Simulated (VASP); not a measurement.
# The (0 0 1) face of Te2Mo: relaxation and electronic structure, part 5 of 5

Aim: model the (0 0 1) face of Te2Mo by a slab and find how far its highest filled level lies below the vacuum. The start is a cell from a database of measured crystal structures.

VASP 6.6.1; PBE, no spin polarisation; plane waves and PAW (Te, Mo).

So far. Step 7 (The slab in a field, field 0.1): Energy at zero smearing: -72.07842 eV.

## Step 8: The slab in a field, field 0.2

Contents of INCAR:

```
SYSTEM = Te2Mo
PREC = Normal
ENCUT = 300
EDIFF = 1E-06
NELM = 120
ISMEAR = 0
SIGMA = 0.05
LREAL = .FALSE.
ALGO = Fast
GGA = PE
NBANDS = 48
LASPH = .TRUE.
LORBIT = 11
LWAVE = .FALSE.
LCHARG = .FALSE.
KPAR = 2
IDIPOL = 3
LDIPOL = .TRUE.
DIPOL = 0.5 0.5 0.506
EFIELD = 0.2
LVHAR = .TRUE.
```

Contents of POSCAR:

```
Te2Mo
1.0
    3.5181997507      0.0000000000      0.0000000000
   -1.7590998754      3.0468503598      0.0000000000
    0.0000000000      0.0000000000     39.5655888000
Te Mo
8 4
Direct
    0.3333333300      0.6666666700      0.1895586600
    0.3333333300      0.6666666700      0.2806779600
    0.6666666700      0.3333333300      0.3661464500
    0.6666666700      0.3333333300      0.4572657500
    0.3333333300      0.6666666700      0.5465668087
    0.3333333300      0.6666666700      0.6383880031
    0.6666666700      0.3333333300      0.7371880170
    0.6666666700      0.3333333300      0.8291656558
    0.6666666700      0.3333333300      0.2351183100
    0.3333333300      0.6666666700      0.4117061000
    0.6666666700      0.3333333300      0.5924838665
    0.3333333300      0.6666666700      0.7832010491
```

Contents of KPOINTS:

```
Automatic mesh
0
Gamma
6 6 1
0 0 0
```

PAW data sets: Te and Mo (PBE family, release 64).

Command:

```
mpirun -np 2 vasp_std
```

What it wrote:

```text
[... set-up lines as in an earlier step ...]
 entering main loop
       N       E                     dE             d eps       ncg     rms          rms(c)
DAV:   1     0.290326850875E+03    0.29033E+03   -0.19997E+04   672   0.782E+02
DAV:   2    -0.475038396403E+02   -0.33783E+03   -0.32175E+03   848   0.180E+02
DAV:   3    -0.801974822182E+02   -0.32694E+02   -0.31435E+02   880   0.577E+01
DAV:   4    -0.820292532615E+02   -0.18318E+01   -0.18086E+01   984   0.143E+01
[...]
RMM:  95    -0.744425360375E+02    0.74184E+00   -0.19429E+00  1314   0.194E+00    0.376E+00
RMM:  96    -0.743708929931E+02    0.71643E-01   -0.70711E-01  1296   0.147E+00    0.394E+00
RMM:  97    -0.745150018606E+02   -0.14411E+00   -0.47725E-01  1239   0.119E+00    0.453E+00
WARNING in EDDRMM: call to ZHEGV failed, returncode =   8  4     26
RMM:  98    -0.743788151942E+02    0.13619E+00   -0.30872E-01  1198   0.109E+00    0.422E+00
RMM:  99    -0.747501032515E+02   -0.37129E+00    0.17061E-01  1273   0.116E+00    0.442E+00
RMM: 100    -0.742939675519E+02    0.45614E+00   -0.70233E-01  1301   0.124E+00    0.430E+00
RMM: 101    -0.100044239959E+03   -0.25750E+02   -0.21044E+01  1344   0.692E+00    0.295E+01
[...]
RMM: 118    -0.725635570973E+02    0.14394E+00   -0.31453E-01  1319   0.797E-01    0.255E+00
RMM: 119    -0.725160790451E+02    0.47478E-01   -0.11343E-01  1197   0.300E-01    0.268E+00
RMM: 120    -0.724485396303E+02    0.67539E-01   -0.60362E-02  1141   0.207E-01
 -----------------------------------------------------------------------------
|                                                                             |
|           W    W    AA    RRRRR   N    N  II  N    N   GGGG   !!!           |
|           W    W   A  A   R    R  NN   N  II  NN   N  G    G  !!!           |
|           W    W  A    A  R    R  N N  N  II  N N  N  G       !!!           |
|           W WW W  AAAAAA  RRRRR   N  N N  II  N  N N  G  GGG   !            |
|           WW  WW  A    A  R   R   N   NN  II  N   NN  G    G                |
|           W    W  A    A  R    R  N    N  II  N    N   GGGG   !!!           |
|                                                                             |
|     The electronic self-consistency was not achieved in the given           |
|     number of steps (NELM). The forces and other quantities evaluated       |
|     might not be reliable so examine the results carefully. If you find     |
|     spurious results, we suggest increasing NELM, if you were close to      |
|     convergence or switching to a different ALGO or adjusting the           |
|     density mixing parameters otherwise.                                    |
|                                                                             |
 -----------------------------------------------------------------------------

   1 F= -.72448540E+02 E0= -.72447501E+02  d E =-.207659E-02
```

The job ended after 4.3 min (2 MPI ranks of AMD EPYC 9R14 (Zen 4), shared host; peak memory 0.41 GiB).

OUTCAR, selected parts (step 8):

```text
 dipolmoment           0.000000      0.000000      0.412225 electrons x Angstroem

 k-point     1 :       0.0000    0.0000    0.0000
  band No.  band energies     occupation
    ...
     31       2.9002      2.00000
     32       3.1395      2.00000
     33       3.6077      2.00000
     34       3.6081      2.00000
     35       3.6269      2.00000
     36       4.2620      0.40244
     37       6.3312      0.00000
     38       6.3313      0.00000
     39       6.5853      0.00000
     40       6.5853      0.00000
    ...

  Total        9.2896376      9.2896376     -3.4055723     -0.0000000      0.0000000     -0.0000000
  in kB       35.0929684     35.0929684    -12.8650486     -0.0000000      0.0000000     -0.0000000
  external PRESSURE =      19.1069627 kB  Pullay stress =       0.0000000 kB

 POSITION                                       TOTAL-FORCE (eV/Angst)
 -----------------------------------------------------------------------------------
     -0.00000      2.03123      7.50000         0.000000      0.000000      0.077187
     -0.00000      2.03123     11.10519         0.000000     -0.000000      0.369901
      1.75910      1.01562     14.48680        -0.000000      0.000000     -0.342408
      1.75910      1.01562     18.09199        -0.000000     -0.000000      0.488174
     -0.00000      2.03123     21.62524         0.000000     -0.000000     -0.071923
     -0.00000      2.03123     25.25820         0.000000     -0.000000     -0.042367
      1.75910      1.01562     29.16728         0.000000     -0.000000      0.098333
      1.75910      1.01562     32.80643         0.000000      0.000000     -0.167040
      1.75910      1.01562      9.30259         0.000000     -0.000000     -0.438082
     -0.00000      2.03123     16.28939        -0.000000      0.000000     -0.204116
      1.75910      1.01562     23.44197         0.000000     -0.000000      0.153722
     -0.00000      2.03123     30.98781         0.000000     -0.000000      0.078619
 -----------------------------------------------------------------------------------
    total drift:                               -0.000109      0.000062      0.024349

  FREE ENERGIE OF THE ION-ELECTRON SYSTEM (eV)
  ---------------------------------------------------
  free  energy   TOTEN  =       -72.4485396303 eV

  energy  without entropy=      -72.4464630380  energy(sigma->0) =      -72.44750133

 vacuum level on the upper side and lower side of the slab         7.656         8.489

[... 8 parts as in an earlier step ...]

[... 11 further parts left out ...]
[key lines of the parts left out:]
E-fermi :   4.2324
```

The electronic loop did not meet EDIFF within NELM cycles, so this run is left out of the comparison.

## Step 9: Derived quantities

This step: slab, PBE; plane waves and PAW (VASP 6.6.1).

No new run; the numbers come from the runs before.

This step gave:

| Quantity | Value |
| --- | --- |
| polarisability per area of the slab or monolayer | 2.033 Å |
| ionisation potential at the upper face | 4.773 eV |

VASP counts both for electrons: a positive EFIELD is a field along -c, and a positive dipole, in electrons times A, points along -c. Field, by row:

```tsv
EFIELD (eV/Å)	dipole along z (e Å)	energy change (eV)
-0.1	-0.1512	-0.00755
0	2.03e-4	0
0.1	0.1514	-0.007597
```

The polarisability is the slope of the dipole against the field, as a volume for each unit of area.

## Step 10: Outcome

```yaml
ionisation_potential_of_the_slab: 4.77 eV
polarisability_per_area_of_the_slab_or_monolayer: 2.03 Å
```

What this shows: The ionisation potential is 4.77 eV at both faces. The crystal is layered and no dispersion term is used, so the spacing and binding between its layers, and what hangs on them, are unreliable. The atom that ends on top (Te) moved outwards by 0.74 Å. Semilocal band edges put the ionisation potential too low and the gap too small. Spin-orbit coupling is left out, which matters for the heavy elements here. The surface energy came out under 0.02 J/m² against an unrelaxed bulk reference and is left out as unreliable. The cell in the plane was kept as given and was not relaxed here. The slab has a gap, so the level below the vacuum is counted from the highest filled level.

## Mending the failed run

The run in a field in step 8 didn't reach self-consistency in the 120 steps that NELM allowed. Late in its longest cycle it stood at:

```text
RMM: 118    -0.725635570973E+02    0.14394E+00   -0.31453E-01  1319   0.797E-01    0.255E+00
RMM: 119    -0.725160790451E+02    0.47478E-01   -0.11343E-01  1197   0.300E-01    0.268E+00
RMM: 120    -0.724485396303E+02    0.67539E-01   -0.60362E-02  1141   0.207E-01
```

VASP says so:

```text
 -----------------------------------------------------------------------------
|                                                                             |
|           W    W    AA    RRRRR   N    N  II  N    N   GGGG   !!!           |
|           W    W   A  A   R    R  NN   N  II  NN   N  G    G  !!!           |
|           W    W  A    A  R    R  N N  N  II  N N  N  G       !!!           |
|           W WW W  AAAAAA  RRRRR   N  N N  II  N  N N  G  GGG   !            |
|           WW  WW  A    A  R   R   N   NN  II  N   NN  G    G                |
|           W    W  A    A  R    R  N    N  II  N    N   GGGG   !!!           |
|                                                                             |
|     The electronic self-consistency was not achieved in the given           |
|     number of steps (NELM). The forces and other quantities evaluated       |
|     might not be reliable so examine the results carefully. If you find     |
|     spurious results, we suggest increasing NELM, if you were close to      |
|     convergence or switching to a different ALGO or adjusting the           |
|     density mixing parameters otherwise.                                    |
|                                                                             |
 -----------------------------------------------------------------------------
```

The new tries, beside the failed run:

| run | outcome | wall time |
| --- | --- | --- |
| first run | not converged after 120 cycles | 4.3 min |
| the same settings | not converged after 120 cycles | 3.3 min |
| Davidson's method in place of the faster RMM-DIIS and more electronic steps | not converged after 400 cycles | 9.2 min |
| Davidson's method in place of the faster RMM-DIIS, gentler mixing of the density and more electronic steps | converged after 42 cycles | 54 s |

The first run was on 2 MPI ranks of AMD EPYC 9R14 (Zen 4), shared host. The new runs used another build of VASP 6.6.1, on 4 MPI ranks of AMD EPYC (Zen 4) in a virtual machine, shared host. The input that worked differs from the first in these lines:

```diff
-NELM = 120
+NELM = 400
-ALGO = Fast
+ALGO = Normal
+AMIN = 0.01
+AMIX = 0.1
+BMIX = 1
```

Started by `mpirun -np 4 vasp_std`, it ends with:

```text
DAV:  40    -0.721010433959E+02   -0.12001E-03   -0.35443E-05   896   0.526E-02    0.326E-02
DAV:  41    -0.721010448294E+02   -0.14335E-05   -0.15679E-05   720   0.124E-02    0.329E-02
DAV:  42    -0.721010445008E+02    0.32868E-06   -0.67946E-07   464   0.298E-03
   1 F= -.72101045E+02 E0= -.72101045E+02  d E =-.724285E-12
```

Among its results: energy -72.1010 eV; gap 0.698 eV. It met EDIFF with the density's residual, rms(c), still at 0.0033, so the density is only roughly settled.

[Lines on the potential files, build, host, timing and source positions are cut from VASP's logs without a mark.]

[Logs are printed without paths, hosts, clocks, repeated set-up lines and the standing remarks that a program may print on its own settings, such as how far it seeks lower states.]

[Hosts, paths, dates, database ids (printed as entryN), source tags and the programs' standing remarks are cut or masked in the printed files.]

[In band tables of VASP the shares of atoms and orbitals are scaled to a sum of 1 inside the atoms' spheres.]

[Runs that stopped without an error message from VASP are left out.]
